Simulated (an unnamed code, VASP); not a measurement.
# Cross-check of WSeS between VASP and the unnamed code, part 2 of 2

One calculation is typed for both programs; each brings its own data sets. How far apart do they land? The cell is taken from a series of runs on this material, whose earlier steps may have relaxed, scaled, displaced or heated it; both programs get it as it stands.

VASP 6.6.1 and the unnamed code.

So far: The structure; VASP: zone-centre phonons, PBEsol, pair 1.

### Step 3. The unnamed code: zone-centre phonons, PBEsol, pair 1

Level of this step: the unnamed code beside VASP: Kohn-Sham DFT, plane waves, PBEsol (unnamed code).

The unnamed code runs on its PAW soft_1 files.

The same cell, functional and mesh now go to the unnamed code, which takes its cutoff from its data sets.

Contents of input.yaml:

```yaml
crystal:
  lattice:
    - [3.2390661806, 0.0, 0.0]
    - [-1.6195330903, 2.777340195, 0.0]
    - [0.0, 0.0, 30.4]
  atoms:
    - { symbol: W, position: [0.3328974759, 0.6657949517, 0.3297440651] }
    - { symbol: S, position: [0.6669157359, 0.3338314719, 0.3799888948] }
    - { symbol: Se, position: [0.6668534548, 0.3337069097, 0.2738196716] }
  periodic: [true, true, false]
kpoints:
  mp_grid: { grid: [12, 12, 1] }
hamiltonian:
  xc: pbesol
  pseudopotentials: { kind: paw, paw: { folder: soft_1 }, xc_functional: pbe }
scf:
  occupations: { method: fixed }
output:
  eigenvalues: true
phonons:
  method: dfpt
```

Launch:

```console
dft run input.yaml --threads 4 --pin off --max-ram 16384MiB --backend cpu --events-out ev --progress --plain --runs-dir out
```

Numbers of over 12 decimals in the logs are rounded to 6 here.

Log:

```text
zone centre: on kpoints.mp_grid the ground state, and the responses unless they are solved on pairs of k-points, stand on 43 of the mesh's 144 k-points, reduced under 2 symmetry operations, with k and −k counted as one. Each operation leaves every solved displacement unchanged or reverses it
Engine: dft, aarch64-unknown-linux-gnu
Pseudopotentials: kind: paw
Pseudopotential: W, paw, valence charge 14, recommended cutoff 420 eV (normal), soft_1/W.paw
Pseudopotential: S, paw, valence charge 6, recommended cutoff 420 eV (normal), soft_1/S.paw
Pseudopotential: Se, paw, valence charge 16, recommended cutoff 420 eV (normal), soft_1/Se.paw
Functional definition: PBEsol
  exchange = pbesol_x
  correlation = pbesol_c
Crystal: 3 atoms, lattice volume = 273.478 Å³
Basis set: ecut = 420 eV, 5425 PW (Γ), exchange–correlation on 48×48×432 points (8 copies of the dense FFT grid, shifted against one another)
Bands: 22, of which v1, the nominal top of the filled ones, is band 18 counted from 1 (17 counted from 0)
Symmetry: 2 space group operations
k-points: 43 of 144 (time reversal used)
Non-local potential: W, projectors of the file, l = 0: 3, l = 1: 2, l = 2: 2, l = 3: 1
Non-local potential: S, projectors of the file, l = 0: 2, l = 1: 2, l = 2: 1
Non-local potential: Se, projectors of the file, l = 0: 2, l = 1: 2, l = 2: 3, l = 3: 1
PAW form: soft (Blöchl's): semilocal exchange-correlation on the pseudo side does not see the compensation charge
PAW frozen core: W, regenerated for the run's functional, and the local potential with it (the file was generated under x = pbe(κ = 0.804, μ = 0.219515), c = pbe(β = 0.066725))
PAW frozen core: S, regenerated for the run's functional, and the local potential with it (the file was generated under x = pbe(κ = 0.804, μ = 0.219515), c = pbe(β = 0.066725))
PAW frozen core: Se, regenerated for the run's functional, and the local potential with it (the file was generated under x = pbe(κ = 0.804, μ = 0.219515), c = pbe(β = 0.066725))
PAW one-centre angular grid: W, 590 points (default); XC on 64 Gauss nodes
PAW one-centre angular grid: S, 110 points (default); XC on 64 Gauss nodes
PAW one-centre angular grid: Se, 590 points (default); XC on 64 Gauss nodes
Initial density: superposition of atomic densities (neutral atoms: chi_scale 0, normalization atom)
Initial wavefunctions: pseudopotential atomic-orbital guess
Functional: x = pbesol(κ = 0.804, μ = 0.123457), c = pbesol(β = 0.046)
SCF iter   1: F=—  HF=-16569.286951 eV  |F-HF|=—  |Δ(HF+E_count)|=         —  Δρ=1.80e-2  dr2=1.46e0  ethr=3.10e-3  ⟨swp⟩=7.1  Hψ=5442  notcnv=0  defer=79
preconditioner: auto → Resta (q_TF=auto, 1.946 Å⁻¹)  ε∞=2.2  [insulator: Δε(μ)=1.684 eV  Ē_g=8.813 eV  n_scr=18 (ndim 8)  ℏωp=9.5 eV  f_vac=0.763  ε∞_Penn≈2.2  vacuum switching on, ρ_ref=5.6e-3 e/Å³]
SCF iter   2: F=—  HF=-16568.999648 eV  |F-HF|=—  |Δ(HF+E_count)|=   2.87e-1  Δρ=9.56e-3  dr2=1.07e0  ethr=3.10e-3  ⟨swp⟩=4.6  Hψ=2195  notcnv=0  defer=81
SCF iter   3: F=—  HF=-16568.992921 eV  |F-HF|=—  |Δ(HF+E_count)|=   6.73e-3  Δρ=7.02e-3  dr2=1.20e0  ethr=2.96e-3  ⟨swp⟩=4.1  Hψ=1588  notcnv=0  defer=76
SCF iter   4: F=—  HF=-16568.875831 eV  |F-HF|=—  |Δ(HF+E_count)|=   1.17e-1  Δρ=2.31e-3  dr2=1.13e-2  ethr=2.96e-3  ⟨swp⟩=3.2  Hψ=1505  notcnv=0  defer=76
SCF iter   5: F=—  HF=-16568.886437 eV  |F-HF|=—  |Δ(HF+E_count)|=   1.06e-2  Δρ=1.68e-3  dr2=1.86e-2  ethr=3.15e-5  ⟨swp⟩=5.0  Hψ=2479  notcnv=0  defer=86
SCF iter   6: F=—  HF=-16568.883479 eV  |F-HF|=—  |Δ(HF+E_count)|=   2.96e-3  Δρ=4.68e-4  dr2=2.36e-3  ethr=3.15e-5  ⟨swp⟩=4.1  Hψ=1865  notcnv=0  defer=86
SCF iter   7: F=—  HF=-16568.883298 eV  |F-HF|=—  |Δ(HF+E_count)|=   1.81e-4  Δρ=1.79e-4  dr2=4.21e-4  ethr=6.56e-6  ⟨swp⟩=4.3  Hψ=2197  notcnv=0  defer=86
SCF iter   8: F=—  HF=-16568.883246 eV  |F-HF|=—  |Δ(HF+E_count)|=   5.26e-5  Δρ=5.51e-5  dr2=8.90e-6  ethr=1.17e-6  ⟨swp⟩=3.3  Hψ=1713  notcnv=0  defer=85
SCF iter   9: F=—  HF=-16568.883243 eV  |F-HF|=—  |Δ(HF+E_count)|=   3.16e-6  Δρ=1.19e-5  dr2=2.03e-6  ethr=2.47e-8  ⟨swp⟩=3.4  Hψ=2038  notcnv=0  defer=83
SCF iter  10: F=—  HF=-16568.883239 eV  |F-HF|=—  |Δ(HF+E_count)|=   3.56e-6  Δρ=5.51e-6  dr2=9.17e-8  ethr=5.65e-9  ⟨swp⟩=3.2  Hψ=1779  notcnv=0  defer=77
SCF iter  11: F=—  HF=-16568.883239 eV  |F-HF|=—  |Δ(HF+E_count)|=   3.98e-8  Δρ=8.39e-7  dr2=3.92e-9  ethr=2.55e-10  ⟨swp⟩=3.7  Hψ=2154  notcnv=0  defer=77
SCF iter  12: F=—  HF=-16568.883239 eV  |F-HF|=—  |Δ(HF+E_count)|=   6.63e-9  Δρ=4.44e-7  dr2=4.79e-9  ethr=1.09e-11  ⟨swp⟩=3.6  Hψ=2150  notcnv=0  defer=77
SCF iter  13: F=-16568.883239 eV  HF=-16568.883239 eV  |F-HF|=4.00e-10  |Δ(HF+E_count)|=   1.03e-9  Δρ=2.28e-7  dr2=8.93e-11  ethr=1.00e-12  ⟨swp⟩=19.9  Hψ=10694  notcnv=0
SCF 1 converged in 13 iterations: F = -16568.883239 eV  dr2 = 8.93e-11
  greatest PAW one-centre occupation: 1.000 electrons in one spin orbital (limit 2), on the Se atom at site 2 (counted from 0), in its partial waves of l = 2
DFPT response loops at Γ: preconditioner auto → none (the input reference at scf.mixing.eps_inf says where Resta's filter doesn't serve); β = 0.50; Broyden in place of MSR1
SCF converged after 13 iterations
Free energy (F): -16568.883239 eV
Harris-Foulkes:  -16568.883239 eV  (|F-HF|=4.00e-10)
Internal energy: -16568.883239 eV  (E = F + TS)
E sigma→0 (E₀):  -16568.883239 eV
Fermi energy:    -5.481645 eV
--- Per-component energies (eV) ---
  E_band       = -1144.617762
  E_kinetic    = 639.632376
  E_local      = -83139.530506  (includes V_loc(G=0)·N_el)
  E_nonlocal   = -340.658805
  E_hartree    = 41231.803648
  E_xc         = -439.094084
  E_vxc        = -404.837102  (∫ρ·V_xc dr)
  E_paw        = -11129.581985  (= ΣΔE_a)
  E_vpaw       = -362.831159  (= ΣTr[D̂ρ^β])
  E_aug_tail   = -0.000217  (compensation charges beyond the density's cutoff)
  E_ewald      = 36607.254073
  E_core_change = 1.292259  (= ΣΔE_core)
  E_smearing   = -0.000000  (= −TS)
  E_closure    = -0.000000  (closes the sum)
  Σ components = -16568.883239   (vs F -16568.883239, Δ=0.00e0)
--- Band table (eV; the first three rows and the last of 43) ---
  k-point 0: bands = [... 14 lower, -7.7143, -6.7870, -6.7065, -5.5572, -2.5029, -2.4449, -2.2522, -2.1503]
  k-point 1: bands = [... 14 lower, -7.8823, -6.9485, -6.7109, -5.5943, -2.6370, -2.5432, -2.4394, -2.2409]
  k-point 2: bands = [... 14 lower, -8.0084, -7.2331, -6.8500, -5.8174, -3.1959, -2.7029, -2.6454, -1.8012]
  k-point 42: bands = [... 14 lower, -8.9574, -8.7674, -7.3701, -5.9784, -3.2237, -2.4490, -2.1383, -0.5429]
--- Phonons (Γ-DFPT): 9 representative perturbations + reference, on 43 of 144 k-points (Σ response iterations 41) ---
  k mesh reduced under 2 symmetry operations, with k and −k counted as one. Each operation leaves every solved displacement unchanged or reverses it
  ASR residual: 8.897e-5 → 0.000e0 eV/Å²; symmetrization residual: 1.105e-5 eV/Å²
  ASR residual per site (eV/Å²): 5.36e-5 6.24e-5 8.90e-5
  Γ frequencies (cm⁻¹): 0.00 0.00 0.00 201.50 202.52 280.12 328.26 330.36 416.92
  non-analytic LO–TO correction: not included (Born effective charges unavailable; polar crystals: no LO–TO splitting at Γ)
```

Wall time 95 s (4 threads of Arm Neoverse V1, shared host); peak memory 1.3 GiB.

The column dr2 measures how far the density is from self-consistency, as an energy; F and HF (Harris–Foulkes) agree once it is small.

### Step 4. Comparison

Known differences besides the potentials themselves: fixed occupations in the unnamed code, narrow Gaussian smearing in VASP; the unnamed code cuts the interaction across the vacuum, VASP repeats the sheet with a dipole correction (LDIPOL); the data sets hold 36 valence electrons in the unnamed code (on its PAW soft_1 files) and 18 in VASP; the cutoff is 420 eV in the unnamed code and 600 eV in VASP; the unnamed code makes its cores anew for this functional, VASP keeps those of its PBE data sets. Total energies have different zeros and are not compared.

Compared:

```
                              quantity  unnamed  VASP  difference
frequency 1 of the sorted lists (cm⁻¹)     0.0  -26.6       +26.6
```

That frequency is where the two lists differ most. Here are all the zone-centre modes by rising frequency (cm⁻¹; imaginary ones negative). Three are rigid translations and should lie at zero:

```
program                                                      modes
 unnamed   0.0, 0.0, 0.0, 201.5, 202.5, 280.1, 328.3, 330.4, 416.9
   VASP  -26.6, 0.0, 0.0, 202.3, 203.3, 284.1, 330.0, 332.2, 437.4
```

Not compared: the zone-centre modes one by one (VASP has an acoustic mode far from zero). Where the cell holds vacuum, a pressure given here is an average over it and none of the material.

### Step 5. VASP: zone-centre phonons, PBEsol, pair 2

Second derivatives magnify differences that forces hide, and they need a tight electronic threshold.

Contents of INCAR:

```
SYSTEM = WSeS
PREC = Accurate
ENCUT = 600
EDIFF = 1E-08
NELM = 120
ISMEAR = 0
SIGMA = 0.01
LREAL = .FALSE.
ALGO = Normal
GGA = PS
NBANDS = 15
LASPH = .TRUE.
LORBIT = 11
LWAVE = .FALSE.
LCHARG = .FALSE.
ISIF = 2
LDIPOL = .TRUE.
IDIPOL = 3
DIPOL = 0.5 0.5 0.328
LVHAR = .TRUE.
IBRION = 8
GGA_COMPAT = .FALSE.
EFERMI = MIDGAP
NELMDL = -8
KPAR = 2
```

Contents of POSCAR:

```
WSeS
1.0
    3.2069962185      0.0000000000      0.0000000000
   -1.6034981092      2.8051135970      0.0000000000
    0.0000000000      0.0000000000     30.4000000000
W S Se
1 1 1
Direct
    0.3337547983      0.6675095966      0.3297440744
    0.6664240024      0.3328480048      0.3799889041
    0.6664878660      0.3329757319      0.2738196529
```

Contents of KPOINTS:

```
Automatic mesh
0
Gamma
12 12 1
0 0 0
```

Potentials, in the order of the species: W, S and Se (PBE family, release 64).

Launch:

```console
mpirun -np 2 vasp_std
```

Log:

```text
[banner, memory and clock lines left out]
running    2 mpi-ranks, on    1 nodes
[...]
[... a notice as in an earlier step ...]

 LDA part: xc-table for (Slater+PW92), standard interpolation
 POSCAR, INCAR and KPOINTS ok, starting setup
[...]
entering main loop
       N       E                     dE             d eps       ncg     rms          rms(c)
DAV:   1     0.144534599789E+03    0.14453E+03   -0.60564E+03  1290   0.943E+02
DAV:   2    -0.660010378297E+01   -0.15113E+03   -0.13967E+03  2222   0.163E+02
DAV:   3    -0.250967623314E+02   -0.18497E+02   -0.18314E+02  1822   0.724E+01
DAV:   4    -0.254821748086E+02   -0.38541E+00   -0.38371E+00  1698   0.132E+01
[...]
DAV:  30    -0.242726073192E+02   -0.25321E-07    0.46731E-10  1436   0.548E-05    0.252E-05
DAV:  31    -0.242726073388E+02   -0.19645E-07    0.58678E-10  1268   0.364E-05    0.166E-05
DAV:  32    -0.242726073456E+02   -0.68146E-08    0.64990E-10  1310   0.219E-05
   1 F= -.24272607E+02 E0= -.24272607E+02  d E =0.000000E+00
[...]
RMM:   9    -0.693472314899E-01    0.20220E-06   -0.77507E-09  2400   0.104E-04    0.223E-05
RMM:  10    -0.693469743229E-01    0.25717E-06   -0.10079E-09  2252   0.526E-05    0.550E-06
RMM:  11    -0.693469759532E-01   -0.16303E-08   -0.15838E-09  2431   0.334E-05    0.172E-06
 first order change of Fermi-energy  -0.77601E-03
 force on displaced ion       3 direction 2 :  -0.000  -9.144  -0.134
 Linear response progress:
  Degree of freedom:   9/  9
       N       E                     dE             d eps       ncg     rms          rms(c)
RMM:   1    -0.147446050059E+00   -0.14745E+00    0.73073E-02  3666   0.200E+00
RMM:   2    -0.128042232074E+00    0.19404E-01   -0.12356E-02  2247   0.694E-01    0.325E-01
RMM:   3    -0.123542913798E+00    0.44993E-02   -0.13905E-02  2295   0.418E-01    0.233E-01
RMM:   4    -0.122674343351E+00    0.86857E-03   -0.88128E-04  2115   0.146E-01    0.157E-01
[...]
RMM:  24    -0.123255335787E+00   -0.31852E-07   -0.43163E-09  2061   0.306E-05    0.624E-07
RMM:  25    -0.123255374149E+00   -0.38363E-07   -0.31836E-09  2194   0.307E-05    0.280E-07
RMM:  26    -0.123255383464E+00   -0.93142E-08   -0.24403E-09  1942   0.303E-05    0.157E-07
 first order change of Fermi-energy  -0.14985E+01
 force on displaced ion       3 direction 3 :  -0.000  -0.138 -18.646
 Linear response finished
```

From OUTCAR (step 5):

```text
  Total       -0.2649692     -0.8887435     -0.0716963     -0.0000000      0.0000911      0.0000000
  in kB       -1.5523279     -5.2067238     -0.4200346     -0.0000000      0.0005337      0.0000000
  external PRESSURE =      -2.3930287 kB  Pullay stress =       0.0000000 kB

 POSITION                                       TOTAL-FORCE (eV/Angst)
 -----------------------------------------------------------------------------------
      0.00000      1.87244     10.02422         0.000000      0.000609      0.012633
      1.60350      0.93368     11.55166        -0.000000     -0.000311     -0.027100
      1.60350      0.93403      8.32412        -0.000000     -0.000299      0.014467
 -----------------------------------------------------------------------------------
    total drift:                               -0.000000     -0.000129     -0.000102

[... 1 part as in an earlier step ...]

[... 1 further part left out ...]
```

### Step 6. The unnamed code: zone-centre phonons, PBEsol, pair 2

The same cell, functional and mesh now go to the unnamed code, which takes its cutoff from its data sets.

The cell is taken from a series of runs on this material, whose earlier steps may have relaxed, scaled, displaced or heated it; both programs get it as it stands.

input.yaml, the sections that differ from step 3:

```yaml
crystal:
  lattice:
    - [3.2069962185, 0.0, 0.0]
    - [-1.6034981092, 2.805113597, 0.0]
    - [0.0, 0.0, 30.4]
  atoms:
    - { symbol: W, position: [0.3337547983, 0.6675095966, 0.3297440744] }
    - { symbol: S, position: [0.6664240024, 0.3328480048, 0.3799889041] }
    - { symbol: Se, position: [0.666487866, 0.3329757319, 0.2738196529] }
  periodic: [true, true, false]
# kpoints, hamiltonian, scf, output, phonons: as in step 3
```

Launch:

```console
dft run input.yaml --threads 4 --pin off --max-ram 16384MiB --backend cpu --events-out ev --progress --plain --runs-dir out
```

Log:

```text
[...]
Crystal: 3 atoms, lattice volume = 273.478 Å³
Basis set: ecut = 420 eV, 5437 PW (Γ), exchange–correlation on 48×48×432 points (8 copies of the dense FFT grid, shifted against one another)
Bands: 22, of which v1, the nominal top of the filled ones, is band 18 counted from 1 (17 counted from 0)
Symmetry: 2 space group operations
k-points: 43 of 144 (time reversal used)
[...]
k-point 2: bands = [... 14 lower, -7.9075, -7.1211, -6.8933, -5.8473, -3.2582, -2.6482, -2.5918, -1.7621]
  k-point 42: bands = [... 14 lower, -8.9872, -8.7195, -7.3431, -6.0355, -3.2191, -2.3110, -2.1493, -0.5578]
[...]
ASR residual: 1.525e-4 → 0.000e0 eV/Å²; symmetrization residual: 9.150e-6 eV/Å²
  ASR residual per site (eV/Å²): 1.52e-4 5.41e-5 1.24e-4
  Γ frequencies (cm⁻¹): 0.00 0.00 0.00 201.47 202.55 280.12 328.22 330.40 416.92
[...]
[key lines of the parts left out:]
SCF converged after 14 iterations
Free energy (F): -16568.883221 eV
Fermi energy:    -5.481635 eV
```

The job ended after 1.8 min (4 threads of Arm Neoverse V1, shared host; peak memory 1.3 GiB).

### Step 7. Comparison

What differs besides the data sets and the points named for the pairs above, as far as they apply: the data sets hold 36 valence electrons in the unnamed code (on its PAW soft_1 files) and 18 in VASP. Total energies have different zeros and are not compared.

The two programs side by side:

```
                              quantity  unnamed  VASP  difference
frequency 1 of the sorted lists (cm⁻¹)     0.0  -26.6       +26.6
```

That frequency is where the two lists differ most. Here are all the zone-centre modes by rising frequency (cm⁻¹; imaginary ones negative). Three are rigid translations and should lie at zero:

```
program                                                      modes
 unnamed   0.0, 0.0, 0.0, 201.5, 202.6, 280.1, 328.2, 330.4, 416.9
   VASP  -26.6, 0.0, 0.0, 202.3, 203.4, 284.2, 330.0, 332.2, 437.4
```

Not compared: the zone-centre modes one by one (VASP has an acoustic mode far from zero). Where the cell holds vacuum, a pressure given here is an average over it and none of the material.

### Step 8. Summary of results

| Property | Result |
| --- | --- |
| difference in frequency 1 of the sorted lists (zone-centre phonons, PBEsol, pair 1) | 27 cm⁻¹ |
| difference in frequency 1 of the sorted lists (zone-centre phonons, PBEsol, pair 2) | 27 cm⁻¹ |

The difference in frequency 1 of the sorted lists is 27 cm⁻¹ (zone-centre phonons, PBEsol, pair 1). The data sets hold unlike numbers of valence electrons (36 in the unnamed code and 18 in VASP), so part of the differences may come from the potentials. What causes the difference of the zone-centre phonons, PBEsol, pair 1 pair stays open here. What causes the difference of the zone-centre phonons, PBEsol, pair 2 pair stays open here. Such differences can come from data sets, numerical settings and the points named under the comparisons, not from the functional's error against experiment.

### A fault in the set-up: the dipole correction in a response run

The input of VASP's phonon run in step 5 combines linear response (IBRION = 8) with the dipole correction (LDIPOL). VASP doesn't warn of that, but in this version the combination can spoil the modes that move atoms along the normal. The modes show it: a free slab can be moved in any direction at no cost, so three of them must be zero, yet only two lie within 10 cm⁻¹ of zero.

The rerun leaves the dipole correction out. Changes to INCAR:

```diff
-LDIPOL = .TRUE.
-IDIPOL = 3
-DIPOL = 0.5 0.5 0.328
-LVHAR = .TRUE.
-KPAR = 2
+KPAR = 8
```

KPAR shares the k points among the ranks. The runs of the test:

| run | LDIPOL |
| --- | --- |
| first run | on |
| rerun | off |
| finite displacements | on |

The modes in cm⁻¹, with imaginary ones negative and each column sorted, so that a row need not be the same vibration throughout:

| no. | first run | rerun | finite displacements | unnamed code, unchanged |
| --- | --- | --- | --- | --- |
| 1 | -26.6 | 0.0 | 0.0 | 0.0 |
| 2 | 0.0 | 0.0 | 0.0 | 0.0 |
| 3 | 0.0 | 0.0 | 0.0 | 0.0 |
| 4 | 202.3 | 202.3 | 202.3 | 201.5 |
| 5 | 203.4 | 203.4 | 203.3 | 202.6 |
| 6 | 284.2 | 282.2 | 282.2 | 280.1 |
| 7 | 330.0 | 330.0 | 330.0 | 328.2 |
| 8 | 332.2 | 332.2 | 332.2 | 330.4 |
| 9 | 437.4 | 419.8 | 419.8 | 416.9 |

Finite displacements (IBRION = 6) are an independent check, and do work with the dipole correction. Row by row, the rerun and that check differ by at most 0.1 cm⁻¹. The first run was on 2 MPI ranks of Intel Xeon Platinum 8375C at 2.90GHz (Ice Lake), shared host. The new runs used another build of VASP 6.6.1, on 8 MPI ranks of AMD EPYC (Zen 5) in a virtual machine, shared host.

Other runs of this study shared this setting, and were rerun too (modes are numbered from the lowest):

| run | quantity | first | rerun |
| --- | --- | --- | --- |
| PBEsol phonon run, first cell vector 3.239 Å | mode 1 (cm⁻¹) | -26.6 | 0.0 |
|  | mode 9 (cm⁻¹) | 437.4 | 419.8 |

Row by row, the first run and the rerun differ most at no. 1 (-26.6 against 0.0 cm⁻¹) and no. 9 (437.4 against 419.8 cm⁻¹). Row by row, the rerun and the unnamed code differ by at most 2.9 cm⁻¹. The new values replace the first ones. The other numbers above are still those of the first settings.

[Lines on the potential files, build, host, timing and source positions are cut from VASP's logs without a mark.]

[Logs are printed without paths, hosts, clocks, repeated set-up lines and the standing remarks that a program may print on its own settings, such as how far it seeks lower states.]

[Hosts, paths, dates, database ids (printed as entryN), source tags and the programs' standing remarks are cut or masked in the printed files.]

[VASP runs that did not converge can be left out without a line of their own.]
